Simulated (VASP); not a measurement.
Runs of VASP 6.6.1 on MgO (de600). The structure is that of space group Fm-3m (No. 225), or close to it. The cells are those of the table. 

| task | potentials or basis | cell | cutoff (eV) | smearing | second run | gap on the mesh (eV) | pressure (GPa) | relaxed volume (Å³/atom) |
| --- | --- | --- | --- | --- | --- | --- | --- | --- |
| single point | VASP PAW LDA potentials, release 64 (Mg, O) | a = 2.942 Å, angles 60.0°, 2 atoms | 520 | gaussian 0.1 eV | - | 5.02 | -1.9 | - |
| single point | VASP PAW LDA potentials, release 64 (Mg, O) | a = 2.942 Å, angles 60.0°, 2 atoms | 520 | gaussian 0.02 eV | - | 5.02 | -1.9 | - |
| relaxation of cell and atoms | VASP PAW LDA potentials, release 64 (Mg_sv, O) | relaxed from a = 3.004 Å, angles 60.0°, 2 atoms | 600 | gaussian 0.1 eV | valence_matched | 5.04 | 0.0 | (a) |
| relaxation of cell and atoms | VASP PAW LDA potentials, release 64 (Mg_sv, O) | relaxed from a = 2.942 Å, angles 60.0°, 2 atoms | 600 | gaussian 0.02 eV | valence_matched | 5.03 | 0.0 | (c) |
| relaxation of cell and atoms | VASP PAW LDA potentials, release 64 (Mg, O) | relaxed from a = 2.942 Å, angles 60.0°, 2 atoms | 600 | gaussian 0.02 eV | - | 5.15 | 0.0 | 8.89 |
| single point | VASP PAW LDA potentials, release 64 (Mg_sv, O) | a = 2.942 Å, angles 60.0°, 2 atoms | 600 | gaussian 0.1 eV | valence_matched | 5.04 | 0.1 | - |
| relaxation of cell and atoms | VASP PAW LDA potentials, release 64 (Mg, O) | relaxed from a = 3.004 Å, angles 60.0°, 2 atoms | 600 | gaussian 0.1 eV | - | (b) | 0.0 | 8.89 |
| single point | VASP PAW LDA potentials, release 64 (Mg, O) | a = 3.004 Å, angles 60.0°, 2 atoms | 520 | gaussian 0.1 eV | - | 4.41 | -11.4 | - |
| single point | VASP PAW LDA potentials, release 64 (Mg_sv, O) | a = 3.004 Å, angles 60.0°, 2 atoms | 600 | gaussian 0.1 eV | valence_matched | 4.43 | -9.5 | - |

Alike in all rows: level LDA; no spin polarisation; k mesh 8 × 8 × 8.

Q: Fill in the values left out.

A: (a) 9.01; (b) 5.16; (c) 9.02.

Caveats: the cutoff is under 1.25 times the usual one of these potentials, so pressure, stress and relaxed cells hold a basis-set (Pulay) error (some runs).

The runs don't all hold the same shells in valence.

Checking the settings:

A setting needs another look in some of the VASP runs behind these results. With these potentials the plane-wave cutoff is too low for an accurate stress. An incomplete basis shows most in the stress, where it acts as a false pressure (Pulay stress), and so also in a relaxed cell. The usual choice for stresses is about 1.3 times the largest ENMAX.

The runs in the next table were repeated with the change shown and all else as before. No other runs are compared here.

| run | change | quantity | first run | second run |
| --- | --- | --- | --- | --- |
| MgO, LDA, 8×8×8 mesh, Mg_sv, fixed geometry, input cell of 9.59 Å³ per atom | ENCUT 600 → 650 | pressure (GPa) | -9.49 | -9.85 |
| MgO, LDA, 8×8×8 mesh, Mg_sv, relaxed cell, input cell of 9.01 Å³ per atom | ENCUT 600 → 650 | relaxed volume per atom (Å³) | 9.02 | 9.00 |
| MgO, LDA, 8×8×8 mesh, Mg_sv, relaxed cell, input cell of 9.59 Å³ per atom | ENCUT 600 → 650 | relaxed volume per atom (Å³) | 9.01 | 8.99 |
| MgO, LDA, 8×8×8 mesh, Mg_sv, fixed geometry, input cell of 9.01 Å³ per atom | ENCUT 600 → 650 | gap on the k mesh (eV) | 5.04 | 5.04 |

As far as this setting goes, the second runs' values are the better ones. The other settings and the input cells are as before, and weren't tested. What the text above works out from the first values needs another look.

All runs used VASP 6.6.1, the later ones in a build with local bug fixes that don't change this comparison. The second runs took 3.5 s to 21 s each on one core of an Intel Xeon, on a shared host.

The runs were launched with:

```sh
mpirun -np 1 vasp_std > vasp.out
```
